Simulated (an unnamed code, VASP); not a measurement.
# Cross-check of CCl between VASP and the unnamed code, part 3 of 3

One calculation is typed for both programs; each brings its own data sets. How far apart do they land? The cell is taken from a series of runs on this material, whose earlier steps may have relaxed, scaled, displaced or heated it; both programs get it as it stands. Other levels of theory on this material are compared in a session of their own.

VASP 6.6.1 and the unnamed code.

So far: Starting point; VASP: zone-centre phonons, LDA.

### 3. The unnamed code: zone-centre phonons, LDA

Level of this step: the unnamed code beside VASP: Kohn-Sham DFT, plane waves, LDA (unnamed code).

The unnamed code runs on its PAW soft_1 files.

The same cell, functional (in two slightly different forms) and mesh now go to the unnamed code, which takes its cutoff from its data sets.

Contents of input.yaml:

```yaml
crystal:
  lattice:
    - [2.8432487974, 3.2514e-06, 0.0]
    - [-1.4216272145, 2.4623240621, 0.0]
    - [0.0, 0.0, 31.8306043296]
  atoms:
    - { symbol: C, position: [0.0, 0.0, 0.2594929784] }
    - { symbol: C, position: [0.3333333333, 0.6666666667, 0.2750645759] }
    - { symbol: Cl, position: [0.0, 0.0, 0.2049493311] }
    - { symbol: Cl, position: [0.3333333333, 0.6666666667, 0.3296082231] }
  periodic: [true, true, false]
kpoints:
  mp_grid: { grid: [12, 12, 1] }
hamiltonian:
  xc: lda
  pseudopotentials: { kind: paw, paw: { folder: soft_1 }, xc_functional: pbe }
scf:
  occupations: { method: fixed }
output:
  eigenvalues: true
phonons:
  method: dfpt
  dielectric: true
```

Command:

```bash
> dft run input.yaml --threads 8 --pin off --max-ram 16384MiB --backend cpu --events-out ev --progress --plain --runs-dir out
```

Numbers of over 12 decimals in the logs are rounded to 6 here.

Output:

```text
Warning: phonons.dielectric: true without phonons.rigid_motions: the static dielectric tensor ε⁰ will be withheld (ε∞, Z* and the rows of modes are given); for a crystal or a slab, whose only rigid motions are the translations, set phonons.rigid_motions: translations
Warning: crystal.symmetry: narrowed to the stabiliser of the run's FFT grids — unitary ops 12 → 6. A phonons.method: dfpt run fills in the rows of the dynamical matrix that it does not solve by its symmetry operations, which is exact only for operations that map its FFT grids onto themselves: filled in by any other, the frequencies could depend on the order in which like atoms are typed, or, by more than the grids' own error, on where the crystal sits among the grids' points. Excluded: 6 operations. The run can therefore solve more perturbations, solve them on more k-points, or both, and cost more. [rest of the remark cut]
Engine: dft, aarch64-unknown-linux-gnu
Pseudopotentials: kind: paw
Pseudopotential: C, paw, valence charge 4, recommended cutoff 420 eV (normal), soft_1/C.paw
Pseudopotential: Cl, paw, valence charge 7, recommended cutoff 420 eV (normal), soft_1/Cl.paw
Functional definition: SPW92
  exchange = slater_x
  correlation = pw_c
Crystal: 4 atoms, lattice volume = 222.846 Å³
Basis set: ecut = 420 eV, 4379 PW (Γ), exchange–correlation on 40×40×432 points (8 copies of the dense FFT grid, shifted against one another)
Bands: 15, of which v1, the nominal top of the filled ones, is band 11 counted from 1 (10 counted from 0)
Symmetry: 12 space group operations
k-points: 43 of 144 (irreducible under 2 space group operations, time reversal used)
Non-local potential: C, projectors of the file, l = 0: 2, l = 1: 2, l = 2: 1
Non-local potential: Cl, projectors of the file, l = 0: 2, l = 1: 2, l = 2: 1
PAW form: soft (Blöchl's): semilocal exchange-correlation on the pseudo side does not see the compensation charge
PAW frozen core: C, regenerated for the run's functional, and the local potential with it (the file was generated under x = pbe(κ = 0.804, μ = 0.219515), c = pbe(β = 0.066725))
PAW frozen core: Cl, regenerated for the run's functional, and the local potential with it (the file was generated under x = pbe(κ = 0.804, μ = 0.219515), c = pbe(β = 0.066725))
PAW one-centre angular grid: C, 110 points (default); XC on 64 Gauss nodes
PAW one-centre angular grid: Cl, 110 points (default); XC on 64 Gauss nodes
Initial density: superposition of atomic densities (neutral atoms: chi_scale 0, normalization atom)
Initial wavefunctions: pseudopotential atomic-orbital guess
Functional: x = slater, c = lda
SCF iter   1: F=—  HF=-2571.981969 eV  |F-HF|=—  |Δ(HF+E_count)|=         —  Δρ=2.90e-2  dr2=1.33e0  ethr=3.10e-3  ⟨swp⟩=7.6  Hψ=4608  notcnv=0  defer=73
preconditioner: auto → Resta (q_TF=auto, 1.855 Å⁻¹)  ε∞=1.9  [insulator: Δε(μ)=1.569 eV  Ē_g=12.650 eV  n_scr=18 (ndim 8)  ℏωp=11.7 eV  f_vac=0.752  ε∞_Penn≈1.9  vacuum switching on, ρ_ref=1.2e-2 e/Å³]
SCF iter   2: F=—  HF=-2571.602888 eV  |F-HF|=—  |Δ(HF+E_count)|=   3.79e-1  Δρ=1.30e-2  dr2=2.53e-1  ethr=3.10e-3  ⟨swp⟩=4.1  Hψ=1749  notcnv=0  defer=74
SCF iter   3: F=—  HF=-2571.552683 eV  |F-HF|=—  |Δ(HF+E_count)|=   5.02e-2  Δρ=5.07e-3  dr2=1.71e-1  ethr=1.15e-3  ⟨swp⟩=4.0  Hψ=1536  notcnv=0  defer=86
SCF iter   4: F=—  HF=-2571.519120 eV  |F-HF|=—  |Δ(HF+E_count)|=   3.36e-2  Δρ=1.11e-3  dr2=1.77e-3  ethr=7.78e-4  ⟨swp⟩=3.2  Hψ=1291  notcnv=0  defer=83
SCF iter   5: F=—  HF=-2571.519944 eV  |F-HF|=—  |Δ(HF+E_count)|=   8.24e-4  Δρ=4.18e-4  dr2=3.04e-4  ethr=8.06e-6  ⟨swp⟩=3.2  Hψ=1715  notcnv=0  defer=86
SCF iter   6: F=—  HF=-2571.519881 eV  |F-HF|=—  |Δ(HF+E_count)|=   6.23e-5  Δρ=5.18e-5  dr2=9.37e-6  ethr=1.38e-6  ⟨swp⟩=2.5  Hψ=1301  notcnv=0  defer=86
SCF iter   7: F=—  HF=-2571.519879 eV  |F-HF|=—  |Δ(HF+E_count)|=   2.33e-6  Δρ=1.36e-5  dr2=3.97e-7  ethr=4.26e-8  ⟨swp⟩=3.1  Hψ=1357  notcnv=0  defer=85
SCF iter   8: F=—  HF=-2571.519950 eV  |F-HF|=—  |Δ(HF+E_count)|=   7.12e-5  Δρ=2.66e-6  dr2=1.82e-8  ethr=1.80e-9  ⟨swp⟩=3.5  Hψ=1497  notcnv=0  defer=80
SCF iter   9: F=—  HF=-2571.519950 eV  |F-HF|=—  |Δ(HF+E_count)|=   3.52e-9  Δρ=3.78e-7  dr2=4.12e-10  ethr=8.26e-11  ⟨swp⟩=3.0  Hψ=1285  notcnv=0  defer=80
SCF iter  10: F=-2571.519950 eV  HF=-2571.519950 eV  |F-HF|=1.82e-11  |Δ(HF+E_count)|=  7.09e-11  Δρ=7.41e-8  dr2=9.22e-12  ethr=1.00e-12  ⟨swp⟩=21.1  Hψ=7502  notcnv=0
SCF 1 converged in 10 iterations: F = -2571.519950 eV  dr2 = 9.22e-12
  greatest PAW one-centre occupation: 0.902 electrons in one spin orbital (limit 2), on the Cl atom at site 3 (counted from 0), in its partial waves of l = 0
DFPT response loops at Γ: preconditioner auto → none (the input reference at scf.mixing.eps_inf says where Resta's filter doesn't serve); β = 0.50; Broyden in place of MSR1
── the response to a field inside a basis, on 12×12×1 k-points: an SCF that follows is theirs, and a resumed run solves both again ──
Bands: 12, of which v1, the nominal top of the filled ones, is band 11 counted from 1 (10 counted from 0)
k-points: 42 of 144 (irreducible under 2 space group operations, time reversal used)
Initial density: handed on by an earlier stage of this run
Initial wavefunctions: pseudopotential atomic-orbital guess (no wavefunctions were taken with the density)
Eigensolver: Dense (42 Hₖ)
SCF iter   1: F=—  HF=-2571.516463 eV  |F-HF|=—  |Δ(HF+E_count)|=         —  Δρ=7.52e-5  dr2=2.59e-6  ethr=1.00e-1
preconditioner: auto → Resta (q_TF=auto, 1.855 Å⁻¹)  ε∞=2.1  [insulator: Δε(μ)=1.252 eV  Ē_g=11.296 eV  n_scr=18 (ndim 8)  ℏωp=11.7 eV  f_vac=0.760  ε∞_Penn≈2.1  vacuum switching on, ρ_ref=9.3e-3 e/Å³]
SCF iter   2: F=—  HF=-2571.516464 eV  |F-HF|=—  |Δ(HF+E_count)|=   7.42e-7  Δρ=3.76e-5  dr2=6.75e-7  ethr=1.18e-8
SCF iter   3: F=—  HF=-2571.516464 eV  |F-HF|=—  |Δ(HF+E_count)|=   4.04e-7  Δρ=8.71e-6  dr2=4.77e-7  ethr=3.07e-9
SCF iter   4: F=-2571.516464 eV  HF=-2571.516464 eV  |F-HF|=5.04e-10  |Δ(HF+E_count)|=   8.54e-8  Δρ=1.18e-6  dr2=2.40e-9  ethr=2.17e-9
SCF 1 converged in 4 iterations: F = -2571.516464 eV  dr2 = 2.40e-9
DFPT response loops at Γ: mixed as the last ones told, above
SCF converged after 10 iterations
Free energy (F): -2571.519950 eV
Harris-Foulkes:  -2571.519950 eV  (|F-HF|=1.82e-11)
Internal energy: -2571.519950 eV  (E = F + TS)
E sigma→0 (E₀):  -2571.519950 eV
Fermi energy:    -3.739398 eV
--- Per-component energies (eV) ---
  E_band       = -276.208610
  E_kinetic    = 478.523449
  E_local      = -38315.157937  (includes V_loc(G=0)·N_el)
  E_nonlocal   = 113.747127
  E_hartree    = 18908.743709
  E_xc         = -305.534783
  E_vxc        = -347.089832  (∫ρ·V_xc dr)
  E_paw        = -1433.801923  (= ΣΔE_a)
  E_vpaw       = -23.718877  (= ΣTr[D̂ρ^β])
  E_aug_tail   = 0.000249  (compensation charges beyond the density's cutoff)
  E_ewald      = 17981.453509
  E_core_change = 0.506649  (= ΣΔE_core)
  E_smearing   = -0.000000  (= −TS)
  E_closure    = 0.000000  (closes the sum)
  Σ components = -2571.519950   (vs F -2571.519950, Δ=0.00e0)
--- Band table (eV; the first three rows and the last of 43) ---
  k-point 0: bands = [... 7 lower, -5.0253, -5.0253, -3.7394, -3.7394, -2.5620, -1.6893 (-1.6893°), -1.0780, -0.1205]
  k-point 1: bands = [... 7 lower, -5.5266, -5.1002, -4.2787, -3.8532, -2.4007, -1.3063 (-1.3063°), -0.9588, -0.0739]
  k-point 2: bands = [... 7 lower, -6.6503, -5.5632, -5.3315, -4.1489, -2.0256, -1.2812 (-1.2812°), -0.6169, 0.7075]
  k-point 42: bands = [... 7 lower, -9.4490, -8.6192, -7.6956, -7.0167, -0.2310, -0.0760, 1.1447, 1.7752]
  ° read free of the cell's end (the report's vacuum.weakly_bound_levels)
--- Phonons (Γ-DFPT): 8 representative perturbations + reference, on 43 of 144 k-points (Σ response iterations 39) ---
  ASR residual: 1.358e-4 → 0.000e0 eV/Å²; symmetrization residual: 8.587e-5 eV/Å²
  The last average, over the group as it would stand without the narrowing to the FFT grids, took up to 4.423e-7 eV/Å² of the zone centre's force constants
  ASR residual per site (eV/Å²): 1.36e-4 1.35e-4 2.17e-5 2.08e-5
  Γ frequencies (cm⁻¹): 0.00 0.00 0.00 98.89 98.89 132.08 132.08 414.86 763.24 763.24 857.03 1060.93
  ε∞ (high-frequency dielectric tensor):
        1.807716     0.000000     0.000000
        0.000000     1.807716    -0.000000
        0.000000    -0.000000     1.171496
  α∞ (the layer's polarisability for a field applied outside it; Å, Gaussian; ε∞ is over the cell's 31.831 Å):
        2.045945     0.000000     0.000000
        0.000000     2.045945    -0.000000
        0.000000    -0.000000     0.434399
  ε⁰ (static dielectric tensor): not given — the deck does not say what the cell's rigid motions are, and on a molecule in a box or a wire the rigid rotations would enter the sum over the modes at Γ. For a crystal or a slab, whose only rigid motions are the translations, set phonons.rigid_motions: translations.
  Born effective charges Z* (e; rows j = field, columns β = displacement):
    site 0:
         0.15558    0.00000    0.00000
         0.00000    0.15558   -0.00000
         0.00000   -0.00000    0.18566
    site 1:
         0.15558    0.00000    0.00000
         0.00000    0.15558   -0.00000
         0.00000   -0.00000    0.18566
    site 2:
        -0.15558   -0.00000   -0.00000
        -0.00000   -0.15558    0.00000
        -0.00000    0.00000   -0.18566
    site 3:
        -0.15558   -0.00000   -0.00000
        -0.00000   -0.15558    0.00000
        -0.00000    0.00000   -0.18566
  Z* charge neutrality: 1.226e-3 e pre-enforcement
  solved inside a basis spanned on kpoints, on 12×12×1 k-points, its susceptibility summed on 16×16×1: ε∞ is read to err by 3.5e-3, Z* by 8.1e-3 e (field_mesh: kpoints solves on kpoints); Z* is corrected for what the basis lacks
  optical modes at Γ without the LO–TO term, one row a degenerate level:
      ω (cm⁻¹)  modes    IR ((D/Å)²/amu)
         98.89      2             0.0000
        132.08      2             0.2490
        414.86      1             0.0000
        763.24      2             0.0000
        857.03      1             0.1773
       1060.93      1             0.0000
```

It took 26 s on 8 threads of Arm Neoverse V2, shared host; peak memory 0.96 GiB.

In the SCF lines HF is the Harris–Foulkes energy and dr2 the Hartree energy of the density residual, in eV; the loop may stop once dr2 is under the threshold and the program's other checks hold. Hψ counts applications of the Hamiltonian.

### 4. Differences

Known differences besides the potentials themselves: the two LDA forms differ slightly; fixed occupations in the unnamed code, narrow Gaussian smearing in VASP; the unnamed code cuts the interaction across the vacuum, VASP repeats the sheet with a dipole correction (LDIPOL); VASP's response is taken on the typed mesh, the unnamed code refines its own for the field response alone; the cutoff is 420 eV in the unnamed code and 600 eV in VASP; VASP's log shows a relativistic correction to its local exchange, the unnamed code's none. Total energies have different zeros and are not compared.

Both answers:

| quantity | unnamed code | VASP | difference |
| --- | --- | --- | --- |
| frequency 1 of the sorted lists (cm⁻¹) | 0.0 | -331.3 | +331.3 |

That frequency is where the two lists differ most. Here are all the zone-centre modes by rising frequency (cm⁻¹; imaginary ones negative). Three are rigid translations and should lie at zero:

| program | modes |
| --- | --- |
| unnamed code | 0.0, 0.0, 0.0, 98.9, 98.9, 132.1, 132.1, 414.9, 763.2, 763.2, 857.0, 1060.9 |
| VASP | -331.3, -0.6, -0.6, 99.5, 99.5, 137.4, 137.4, 410.7, 767.1, 767.1, 831.7, 1057.7 |

Not compared: the dielectric constant (it scales with the vacuum, whose height the programs need not share) and the zone-centre modes one by one (VASP has an acoustic mode far from zero). Where the cell holds vacuum, a pressure given here is an average over it and none of the material.

### 5. What came out

```json
{
  "difference in frequency 1 of the sorted lists (zone-centre phonons, LDA)": "331 cm⁻¹"
}
```

In words: The difference in frequency 1 of the sorted lists is 331 cm⁻¹ (zone-centre phonons, LDA). What causes the difference of the zone-centre phonons, LDA pair stays open here. 3 further pairs of this series are not shown here. How closely two codes agree says nothing of how well the functional describes the real material.

### Correction: the dipole correction in a response run

The run discussed here is shown in an earlier part, not in this one.

The input of VASP's phonon run of CCl at LDA combines linear response (IBRION = 8) with the dipole correction (LDIPOL). VASP doesn't warn of that, but in this version the combination can spoil the modes that move atoms along the normal. The modes show it: a free slab can be moved in any direction at no cost, so three of them must be zero, yet only two lie within 10 cm⁻¹ of zero.

The rerun leaves the dipole correction out. Changes to INCAR:

```diff
-LDIPOL = .TRUE.
-IDIPOL = 3
-DIPOL = 0.5 0.5 0.267
-LVHAR = .TRUE.
-KPAR = 2
+KPAR = 8
```

KPAR shares the k points among the ranks. Before and after:

| run | LDIPOL |
| --- | --- |
| first run | on |
| rerun | off |
| finite displacements | on |

The modes in cm⁻¹, with imaginary ones negative and each column sorted, so that a row need not be the same vibration throughout:

| no. | first run | rerun | finite displacements | unnamed code, unchanged |
| --- | --- | --- | --- | --- |
| 1 | -331.3 | -0.4 | -0.5 | 0.0 |
| 2 | -0.6 | -0.4 | -0.5 | 0.0 |
| 3 | -0.6 | -0.2 | -0.1 | 0.0 |
| 4 | 99.5 | 99.5 | 99.9 | 98.9 |
| 5 | 99.5 | 99.5 | 99.9 | 98.9 |
| 6 | 137.4 | 137.2 | 138.1 | 132.1 |
| 7 | 137.4 | 137.2 | 138.1 | 132.1 |
| 8 | 410.7 | 411.8 | 412.1 | 414.9 |
| 9 | 767.1 | 767.1 | 766.7 | 763.2 |
| 10 | 767.1 | 767.1 | 766.7 | 763.2 |
| 11 | 831.7 | 848.6 | 850.3 | 857.0 |
| 12 | 1057.7 | 1057.5 | 1057.6 | 1060.9 |

Finite displacements (IBRION = 6) are an independent check, and do work with the dipole correction. Row by row, the rerun and that check differ by at most 1.7 cm⁻¹. The first run was on 2 MPI ranks of AMD EPYC 7R43 (Zen 3), shared host. The new runs used another build of VASP 6.6.1, on 8 MPI ranks of AMD EPYC (Zen 4) in a virtual machine, shared host.

Row by row, the first run and the rerun differ most at no. 1 (-331.3 against -0.4 cm⁻¹) and no. 11 (831.7 against 848.6 cm⁻¹). Row by row, the rerun and the unnamed code differ most at no. 7 (137.2 against 132.1 cm⁻¹) and no. 11 (848.6 against 857.0 cm⁻¹). The new values replace the first ones. The other numbers above are still those of the first settings.

[Lines on the potential files, build, host, timing and source positions are cut from VASP's logs without a mark.]

[Logs are printed without paths, hosts, clocks, repeated set-up lines and the standing remarks that a program may print on its own settings, such as how far it seeks lower states.]

[Hosts, paths, dates, database ids (printed as entryN), source tags and the programs' standing remarks are cut or masked in the printed files.]

[VASP runs that did not converge can be left out without a line of their own.]
